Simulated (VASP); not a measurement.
# Te2Pd (P-3m1) in VASP: notebook, part 3 of 3

VASP 6.6.1.

### Step 6. Single point, PBEsol+D3(BJ)

Input file INCAR:

```
SYSTEM = Te2Pd
PREC = Accurate
ENCUT = 200
EDIFF = 1E-7
ISMEAR = 0
SIGMA = 0.1
LREAL = .False.
LASPH = .True.
NELM = 60
ALGO = Normal
ISIF = 2
LWAVE = .False.
LCHARG = .False.
GGA = PS
IVDW = 12
NBANDS = 18
```

Input file KPOINTS:

```
regular mesh
0
Gamma
  9 9 6
  0 0 0
```

Input file POSCAR:

```
Te2Pd
1.0
    4.0365000000      0.0000000000      0.0000000000
   -2.0182500000      3.4957115400      0.0000000000
    0.0000000000      0.0000000000      5.1262000000
Te Pd
2 1
Direct
    0.3333333300      0.6666666700      0.2500000000
    0.6666666700      0.3333333300      0.7500000000
    0.0000000000      0.0000000000      0.0000000000
```

Potentials or basis: VASP PAW PBE potentials, release 64 (Te, Pd).

The run is started by

```
cat potpaw_PBE.64/Te/POTCAR potpaw_PBE.64/Pd/POTCAR > POTCAR
mpirun -np 1 vasp_std > vasp.out
```

OUTCAR:

```text
SYSTEM = Te2Pd
   PREC = Accurate
   ENCUT = 200
   EDIFF = 1E-7
   ISMEAR = 0
   LREAL = .False.
   LASPH = .True.
   NELM = 60
   ISIF = 2
   GGA = PS
   IVDW = 12
 IVDW          = 12

 ion  position               nearest neighbor table
   1  0.333  0.667  0.250-   3 2.66   3 2.66   3 2.66   2 3.46   2 3.46   2 3.46   2 3.46   2 3.46
                             2 3.46
   2  0.667  0.333  0.750-   3 2.66   3 2.66   3 2.66   1 3.46   1 3.46   1 3.46   1 3.46   1 3.46
                             1 3.46
   3  0.000  0.000  0.000-   1 2.66   2 2.66   1 2.66   2 2.66   2 2.66   1 2.66

  LATTYP: Found a hexagonal cell.
 ALAT       =     4.0365000000
 C/A-ratio  =     1.2699616004

  Lattice vectors:

 A1 = (   4.0365000000,   0.0000000000,   0.0000000000)
 A2 = (  -2.0182500000,   3.4957115400,   0.0000000000)
 A3 = (   0.0000000000,   0.0000000000,   5.1262000000)

Analysis of symmetry for initial positions (statically):
=====================================================================
 Subroutine PRICEL returns:
 Original cell was already a primitive cell.

 Routine SETGRP: Setting up the symmetry group for a
 hexagonal supercell.

 Subroutine GETGRP returns: Found 12 space group operations
 (whereof 12 operations were pure point group operations)
 out of a pool of 24 trial point group operations.

The static configuration has the point symmetry D_3d.

Analysis of symmetry for dynamics (positions and initial velocities):
=====================================================================
 Subroutine PRICEL returns:
 Original cell was already a primitive cell.

 Routine SETGRP: Setting up the symmetry group for a
 hexagonal supercell.

 Subroutine GETGRP returns: Found 12 space group operations
 (whereof 12 operations were pure point group operations)
 out of a pool of 24 trial point group operations.

The dynamic configuration has the point symmetry D_3d.

 Subroutine INISYM returns: Found 12 space group operations
 (whereof 12 operations are pure point group operations),
 and found     1 'primitive' translations

[... 120 lines left out ...]
   LORBIT       =      0    0 simple, 1 ext, 2 COOP (PROOUT), +10 PAW based schemes
   GGA     = PS    functional components
   LHFCALC =     F    Hartree Fock is set to
   AEXX    =    0.0000 exact exchange contribution
   IVDW    =    12    specifies the selected vdW correction
   LEPSILON=     F    determine dielectric tensor
   LRPA    =     F    only Hartree local field effects (RPA)
 non-spin polarized calculation
 Gauss-broadening in eV      SIGMA  =   0.10
  energy-cutoff  :      200.00
  volume of cell :       72.33
 maximum number of plane-waves:       476
 NGX is ok and might be reduce to    20
   NGX =  9   NGY =  9   NGZ = 11

 number of electron      21.9999954 magnetization

 Free energy of the ion-electron system (eV)
  ---------------------------------------------------
  ext. energy  EPLUGINS =         0.00000000
  ---------------------------------------------------
  free energy    TOTEN  =       -13.95754219 eV

  energy without entropy =      -13.95218280  energy(sigma->0) =      -13.95486249

 E-fermi :   8.2744     XC(G=0): -10.6471

 val. band max:        8.2501441906   @ k =   0.1111   0.0000   0.5000
 cond. band min:       8.2901732590   @ k =   0.4444   0.1111   0.0000
 fundamental gap:      0.0400290684
 Fermi energy:         8.2744481758

 k-point     1 :       0.0000    0.0000    0.0000
  band No.  band energies     occupation
      1      -5.4229      2.00000
      2      -1.9992      2.00000
      3       2.0349      2.00000
      4       2.7888      2.00000
      5       2.7888      2.00000
      6       4.5835      2.00000
[... 481 lines left out ...]
      5       3.5528      2.00000
      6       3.8653      2.00000
[... 10 lines left out ...]
     17      15.3786      0.00000
     18      16.6520      0.00000

 [... further k-points ...]

------------------------ aborting loop because EDIFF is reached ----------------------------------------

 Edisp (eV)   -1.50857

 E8    (eV) :    -1.0180

  FORCE on cell =-STRESS in cart. coord.  units (eV):
  Direction    XX          YY          ZZ          XY          YZ          ZX
  --------------------------------------------------------------------------------------
  -------------------------------------------------------------------------------------
  Total      -5.78172    -5.78172    -6.30767     0.00000     0.00000     0.00000
  in kB    -128.06530  -128.06530  -139.71511     0.00000     0.00000     0.00000
  external pressure =     -131.95 kB  Pullay stress =        0.00 kB

 VOLUME and BASIS-vectors are now :
 -----------------------------------------------------------------------------
  energy-cutoff  :      200.00
  volume of cell :       72.33
      direct lattice vectors                 reciprocal lattice vectors
     4.036500000  0.000000000  0.000000000     0.247739378  0.143032397  0.000000000
    -2.018250000  3.495711540  0.000000000     0.000000000  0.286064794  0.000000000
     0.000000000  0.000000000  5.126200000     0.000000000  0.000000000  0.195076275

 POSITION                                       TOTAL-FORCE (eV/Angst)
 -----------------------------------------------------------------------------------
     -0.00000      2.33047      1.28155         0.000000     -0.000000      0.733152
      2.01825      1.16524      3.84465        -0.000000      0.000000     -0.733152
      0.00000      0.00000      0.00000        -0.000000      0.000000      0.000000
 -----------------------------------------------------------------------------------
    total drift:                               -0.000000     -0.000000     -0.000000

  FREE ENERGIE OF THE ION-ELECTRON SYSTEM (eV)
  ---------------------------------------------------
  free  energy   TOTEN  =       -15.4661149827 eV

  energy  without entropy=      -15.4607555953  energy(sigma->0) =      -15.46343529
```

stdout:

```text
POSCAR found type information on POSCAR TePd
 POSCAR found :  2 types and       3 ions
 scaLAPACK will be used
 -----------------------------------------------------------------------------
|                                                                             |
|                                                                             |
|     You enforced a specific xc type in the INCAR file but a different [...] |
|     I HOPE YOU KNOW WHAT YOU ARE DOING!                                     |
|                                                                             |
 -----------------------------------------------------------------------------

 LDA part: xc-table for (Slater+PW92), standard interpolation
 POSCAR, INCAR and KPOINTS ok, starting setup
 FFT: planning ... GRIDC
 FFT: planning ... GRID_SOFT
 FFT: planning ... GRID
 WAVECAR not read
 entering main loop
```

It took 13 s on 1 thread of Intel Xeon Platinum 8488C (Sapphire Rapids), shared host; peak memory 0.15 GiB.

The run converged, but a check on its numbers failed (symmetry, net force, bounds or a known fault of this set-up), so they aren't taken as properties of the crystal.

Caveat: the cutoff lies under the usual one of these potentials, so the numbers hold a large basis-set error; the PAW data sets were made with another functional, which shifts forces and pressure a little; the cell's inner coordinates are idealised or old, which leaves forces on the atoms; pairwise dispersion overbinds metals, which lowers pressure and volume.

### Step 7. Summary

| k mesh | gap on the mesh (eV) | pressure (GPa) | largest force (eV/Å) |
| --- | --- | --- | --- |
| 9 × 9 × 6 | none | -1.1 | 0.76 |
| 9 × 9 × 8 | none | -1.1 | 0.75 |
| 12 × 12 × 10 | none | -1.0 | 0.75 |
| 15 × 15 × 12 | none | -1.0 | 0.73 |

Alike in all rows: task single point; level PBEsol+D3(BJ); potentials or basis VASP PAW PBE potentials, release 64 (Te, Pd); no spin polarisation; cell as given; cutoff (eV) 520; smearing gaussian 0.1 eV.

Every run on the cell as given and a fine mesh finds a metal.

Caveats: the PAW data sets were made with another functional, which shifts forces and pressure a little; the cell's inner coordinates are idealised or old, which leaves forces on the atoms; pairwise dispersion overbinds metals, which lowers pressure and volume.

Total energies depend on the potentials used, so only differences within one code and one set of settings carry meaning.

In VASP's log, the TOTEN of an electronic step leaves out the dispersion correction, which the final TOTEN includes.

Follow-up:

A setting needs another look in the VASP run above. ENCUT = 200 eV lies below the default cutoff (ENMAX) of the Pd potential. An incomplete basis shows most in the stress, where it acts as a false pressure (Pulay stress), and so also in a relaxed cell. The usual choice for stresses is about 1.3 times the largest ENMAX.

The run was repeated with this line in the INCAR, and nothing else changed:

```
ENCUT = 330
```

|  | first run | second run |
| --- | --- | --- |
| pressure (GPa) | -13.19 | -1.25 |
| largest force on an atom (eV/Å) | 0.733 | 0.760 |

With the change the pressure rises by 11.94 GPa. As far as this setting goes, the second run's values are the better ones. The other settings and the input cell are as before, and weren't tested.

Both runs used VASP 6.6.1, the later one in a build with local bug fixes that don't change this comparison. The second took 15 s on one core of an Intel Xeon 6975P-C, on a shared host.
